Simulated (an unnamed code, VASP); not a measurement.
# AlAs in two plane-wave programs, part 3 of 3

Aim: how closely do two programs agree when they are given the same cell, functional and k mesh? Of the first pair: The structure shown comes from an earlier run, which isn't shown and may have moved the atoms alone.

VASP 6.6.1 and the unnamed code.

So far: Starting point; the unnamed code: elastic constants, LDA; VASP: elastic constants, LDA; Side by side.

### Step 5. VASP: zone-centre phonons, LDA

Level of this step: LDA; plane waves and PAW (Al, As) (VASP).

Second derivatives magnify differences that forces hide, and they need a tight electronic threshold.

File INCAR:

```
SYSTEM = AlAs
PREC = Accurate
ENCUT = 500
EDIFF = 1E-08
NELM = 120
ISMEAR = 0
SIGMA = 0.01
LREAL = .FALSE.
ALGO = Normal
GGA = PW92
NBANDS = 10
LORBIT = 11
LWAVE = .FALSE.
LCHARG = .FALSE.
ISIF = 2
IBRION = 8
LEPSILON = .TRUE.
LASPH = .TRUE.
GGA_COMPAT = .FALSE.
EFERMI = MIDGAP
KPAR = 2
```

File POSCAR:

```
AlAs
1.0
    0.0000000000      2.8120940374      2.8120940374
    2.8120940374      0.0000000000      2.8120940374
    2.8120940374      2.8120940374      0.0000000000
Al As
1 1
Direct
    0.0000000000      0.0000000000      0.0000000000
    0.2500000000      0.2500000000      0.2500000000
```

File KPOINTS:

```
Automatic mesh
0
Gamma
8 8 8
0 0 0
```

PAW data sets: Al and As (LDA family, release 64).

Started as:

```bash
$ mpirun -np 2 vasp_std
```

Output:

```text
[banner, memory and clock lines left out]
running    2 mpi-ranks, on    1 nodes
[...]
[... a notice as in an earlier step ...]

 LDA part: xc-table for (Slater(with rela. corr.)+PW92), standard interpolation
 POSCAR, INCAR and KPOINTS ok, starting setup
[...]
entering main loop
       N       E                     dE             d eps       ncg     rms          rms(c)
[... 13 cycles as in an earlier step ...]
   1 F= -.10508193E+02 E0= -.10508193E+02  d E =0.000000E+00
 Linear response reoptimize wavefunctions to high precision
DAV:   1    -0.105081927997E+02    0.15830E-08   -0.52063E-09   634   0.337E-04
DAV:   2    -0.105081927996E+02    0.53944E-10   -0.82037E-11   338   0.671E-05
 Linear response G [H, r] |phi>, progress :
  Direction:   1
       N       E                     dE             d eps       ncg     rms
RMM:   1    -0.467881412733E+02   -0.46788E+02    0.12531E+01  1468   0.446E+01
RMM:   2    -0.366343305328E+02    0.10154E+02   -0.37253E+00   948   0.116E+01
[...]
RMM:   8    -0.583647953463E-02   -0.94496E-08   -0.19268E-09  3297   0.389E-05    0.170E-05
 first order change of Fermi-energy  -0.92932E+00
 force on displaced ion       1 direction 1 :  -9.550   0.000   0.000
 Born effective charge ion    1 direction 1 :   2.106   0.000   0.000
 Linear response progress:
  Degree of freedom:   2/  2
       N       E                     dE             d eps       ncg     rms          rms(c)
RMM:   1    -0.459882655343E-01   -0.45988E-01    0.85888E-02  4265   0.118E+00
RMM:   2    -0.461594173815E-01   -0.17115E-03   -0.69989E-04  3019   0.199E-01    0.886E-02
RMM:   3    -0.463243155026E-01   -0.16490E-03   -0.32483E-05  3129   0.444E-02    0.500E-02
RMM:   4    -0.467023943458E-01   -0.37808E-03   -0.30348E-05  3072   0.392E-02    0.646E-03
[...]
RMM:   9    -0.466916501020E-01   -0.39910E-07   -0.14498E-07  3376   0.257E-05    0.306E-06
RMM:  10    -0.466916574576E-01   -0.73556E-08   -0.13331E-07  3448   0.132E-05    0.224E-06
RMM:  11    -0.466916556778E-01    0.17798E-08   -0.95238E-08  2997   0.111E-05    0.513E-07
 first order change of Fermi-energy   0.92963E+00
 force on displaced ion       2 direction 1 :  -9.556   0.000   0.000
 Born effective charge ion    2 direction 1 :  -2.200   0.000   0.000
 Born effective charges drift removed
 Linear response finished
```

Hardware: 2 MPI ranks of Intel Xeon Platinum 8559C (Emerald Rapids), shared host.

OUTCAR, selected parts (step 5):

```text
  Total        0.1435404      0.1435404      0.1435404      0.0000000      0.0000000      0.0000000
  in kB        5.1708909      5.1708909      5.1708909      0.0000000      0.0000000      0.0000000
  external PRESSURE =       5.1708909 kB  Pullay stress =       0.0000000 kB

 POSITION                                       TOTAL-FORCE (eV/Angst)
 -----------------------------------------------------------------------------------
      0.00000      0.00000      0.00000        -0.000000     -0.000000     -0.000000
      1.40605      1.40605      1.40605         0.000000      0.000000      0.000000
 -----------------------------------------------------------------------------------
    total drift:                                0.000000      0.000000      0.000000

 MACROSCOPIC STATIC DIELECTRIC TENSOR (including local field effects in DFT)
 ------------------------------------------------------
           9.952356     0.000000    -0.000000
          -0.000000     9.952356     0.000000
          -0.000000     0.000000     9.952356
 ------------------------------------------------------

 MACROSCOPIC STATIC DIELECTRIC TENSOR IONIC CONTRIBUTION
 ------------------------------------------------------
           1.969704    -0.000000     0.000000
          -0.000000     1.969704     0.000000
           0.000000     0.000000     1.969704
 ------------------------------------------------------

[... 2 parts as in an earlier step ...]
```

### Step 6. The unnamed code: zone-centre phonons, LDA

The same cell, functional (in two slightly different forms) and mesh now go to the unnamed code.

The cell is taken from a series of runs on this material, whose earlier steps may have relaxed, scaled, displaced or heated it; both programs get it as it stands.

File input.yaml:

```yaml
crystal:
  lattice:
    - [0.0, 2.8120940374, 2.8120940374]
    - [2.8120940374, 0.0, 2.8120940374]
    - [2.8120940374, 2.8120940374, 0.0]
  atoms:
    - { symbol: Al, position: [0.0, 0.0, 0.0] }
    - { symbol: As, position: [0.25, 0.25, 0.25] }
kpoints:
  mp_grid: { grid: [8, 8, 8] }
hamiltonian:
  xc: lda
  pseudopotentials: { kind: nc, accuracy: standard }
scf:
  occupations: { method: fixed }
output:
  eigenvalues: true
basis:
  ecutwfc: 925.187
phonons:
  method: dfpt
  dielectric: true
  rigid_motions: translations
```

Started as:

```bash
$ dft run input.yaml --threads 8 --pin off --max-ram 16384MiB --backend cpu --events-out ev --progress --plain --runs-dir out
```

Output:

```text
[...]
Crystal: 2 atoms, lattice volume = 44.475 Å³
Basis set: ecut = 925.187 eV, 2741 PW (Γ), exchange–correlation on 80×80×80 points (8 copies of the dense FFT grid, shifted against one another)
Bands: 13, of which v1, the nominal top of the filled ones, is band 9 counted from 1 (8 counted from 0)
Symmetry: 24 space group operations
[...]
optical modes at Γ + LO–TO along q̂ = [1.0000, 0.0000, 0.0000]:
      ω (cm⁻¹)  modes    IR ((D/Å)²/amu)
[...]
optical modes at Γ + LO–TO along q̂ = [0.0000, 1.0000, 0.0000]:
      ω (cm⁻¹)  modes    IR ((D/Å)²/amu)
        358.93      2            10.5636
        394.71      1             5.2818
  optical modes at Γ + LO–TO along q̂ = [0.0000, 0.0000, 1.0000]:
      ω (cm⁻¹)  modes    IR ((D/Å)²/amu)
        358.93      2            10.5636
        394.71      1             5.2818
[key lines of the parts left out:]
SCF converged after 7 iterations
Free energy (F): -2948.752725 eV
Fermi energy:    6.464448 eV
```

It took 14 s on 8 threads of Arm Neoverse V2, shared host; peak memory 0.85 GiB.

### Step 7. Side by side

What differs besides the data sets and the points named for the pairs above, as far as they apply: VASP's response is taken on the typed mesh, the unnamed code refines its own for the field response alone; the data sets hold 18 valence electrons in the unnamed code (on norm-conserving files, of PseudoDojo where its log says so) and 8 in VASP. Total energies have different zeros and are not compared.

The two programs side by side:

```csv
quantity,unnamed code,VASP,difference
ε∞ xx,9.39,9.95,-5.63 %
ε∞ yy,9.39,9.95,-5.63 %
ε∞ zz,9.39,9.95,-5.63 %
Born charge of Al1 (mean of the diagonal) (e),2.13,2.15,-0.02
Born charge of As2 (mean of the diagonal) (e),-2.13,-2.15,+0.02
optical mode 1 to 3 (cm⁻¹),358.9,361.8,-0.81 %
```

Modes are paired by rising frequency, not by their patterns, so a pair may set unlike modes beside each other; they are those without the splitting of longitudinal modes.

### Step 8. Other set-ups

Further runs change the set-up of one program: the unnamed code's method, potentials or start, or VASP's data sets, cutoff or form of LDA. The table gives the unnamed code less VASP for each quantity, since a change that brings one quantity closer may part another.

```csv
run,ε∞ xx (%),ε∞ yy (%),ε∞ zz (%),optical mode 1 to 3 (%),Born charge of Al1 (mean of the diagonal) (e),Born charge of As2 (mean of the diagonal) (e)
as above,-5.6,-5.6,-5.6,-0.81,-0.019,0.019
VASP with the data sets Al and As_d and a cutoff of 600 eV,-5.5,-5.5,-5.5,-0.27,-0.032,0.032
```

### Step 9. Summary of results

```json
{"difference in C12 (elastic constants, LDA)": "-3.7 %", "difference in ε∞ xx (zone-centre phonons, LDA)": "-5.6 %"}
```

In words: The difference in ε∞ xx is -5.6 % (zone-centre phonons, LDA), beyond the 5 % picked in this series as the mark of a large difference. The data sets hold unlike numbers of valence electrons (18 in the unnamed code and 8 in VASP), so part of the differences may come from the potentials. Zone-centre phonons, LDA, VASP with the data sets Al and As_d and a cutoff of 600 eV: the difference in optical mode 1 to 3 goes from -0.81 to -0.27 %; the difference in Born charge of Al1 (mean of the diagonal) goes from -0.019 to -0.032 e; the difference in Born charge of As2 (mean of the diagonal) goes from 0.019 to 0.032 e. How closely two codes agree says nothing of how well the functional describes the real material.

### Going back: too coarse a k mesh for the dielectric tensor

The dielectric tensor of VASP's phonon run in step 5 comes from a 8×8×8 mesh. It converges far more slowly with the k mesh than the energy does, because the transitions with the least energy weigh most and often lie in a small part of the zone. VASP doesn't warn of that, so only denser meshes can show it.

The rerun has a denser mesh (without the modes, to save time). Changes to INCAR:

```diff
-IBRION = 8
-KPAR = 2
+KPAR = 4
```

KPOINTS:

```
Automatic mesh
0
Gamma
16 16 16
0 0 0
```

KPAR shares the k points among the ranks. Before and after:

| run | k mesh | ε∞ xx | Born charge xx of the first Al (e) | Born charge xx of the first As (e) |
| --- | --- | --- | --- | --- |
| first run | 8×8×8 | 9.952 | 2.151 | -2.151 |
| the same again | 8×8×8 | 9.952 | 2.151 | -2.151 |
| test | 12×12×12 | 9.466 | 2.123 | -2.123 |
| rerun | 16×16×16 | 9.419 | 2.122 | -2.122 |

The last step of the series changes these results by at most 0.048 in ε∞ and 0.002 e, which is about how well the rerun is converged in this setting. The first run was on 2 MPI ranks of Intel Xeon Platinum 8559C (Emerald Rapids), shared host. The new runs used another build of VASP 6.6.1, on 4 MPI ranks of AMD EPYC (Zen 3) in a virtual machine, shared host.

The same test was made on these other runs of the study:

| run | quantity | first | rerun |
| --- | --- | --- | --- |
| LDA phonon run, Al + As_d, rerun on 16×16×16 | ε∞ xx | 9.937 | 9.405 |

ε∞ xx goes from 9.952 to 9.419 (-5.4 %). The new values replace the first ones. Whatever else rests on the first run is still printed as it gave it, and may be off too.

Beside the unnamed code, whose run is unchanged and keeps its own mesh (differences are the unnamed code less VASP):

| quantity | unnamed code | VASP, first | VASP, rerun | difference, first | difference, rerun |
| --- | --- | --- | --- | --- | --- |
| ε∞ xx, LDA phonon run, Al + As (step 5) | 9.392 | 9.952 | 9.419 | -0.560 | -0.027 |
| mean Born charge of the first Al (e), LDA phonon run, Al + As (step 5) | 2.131 | 2.151 | 2.122 | -0.019 | +0.009 |
| mean Born charge of the first As (e), LDA phonon run, Al + As (step 5) | -2.131 | -2.151 | -2.122 | +0.019 | -0.009 |

The rerun lies closer to the unnamed code in every row.

[Lines on the potential files, build, host, timing and source positions are cut from VASP's logs without a mark.]

[Logs are printed without paths, hosts, clocks, repeated set-up lines and the standing remarks that a program may print on its own settings, such as how far it seeks lower states.]

[Hosts, paths, dates, database ids (printed as entryN), source tags and the programs' standing remarks are cut or masked in the printed files.]

[VASP runs that did not converge can be left out without a line of their own.]
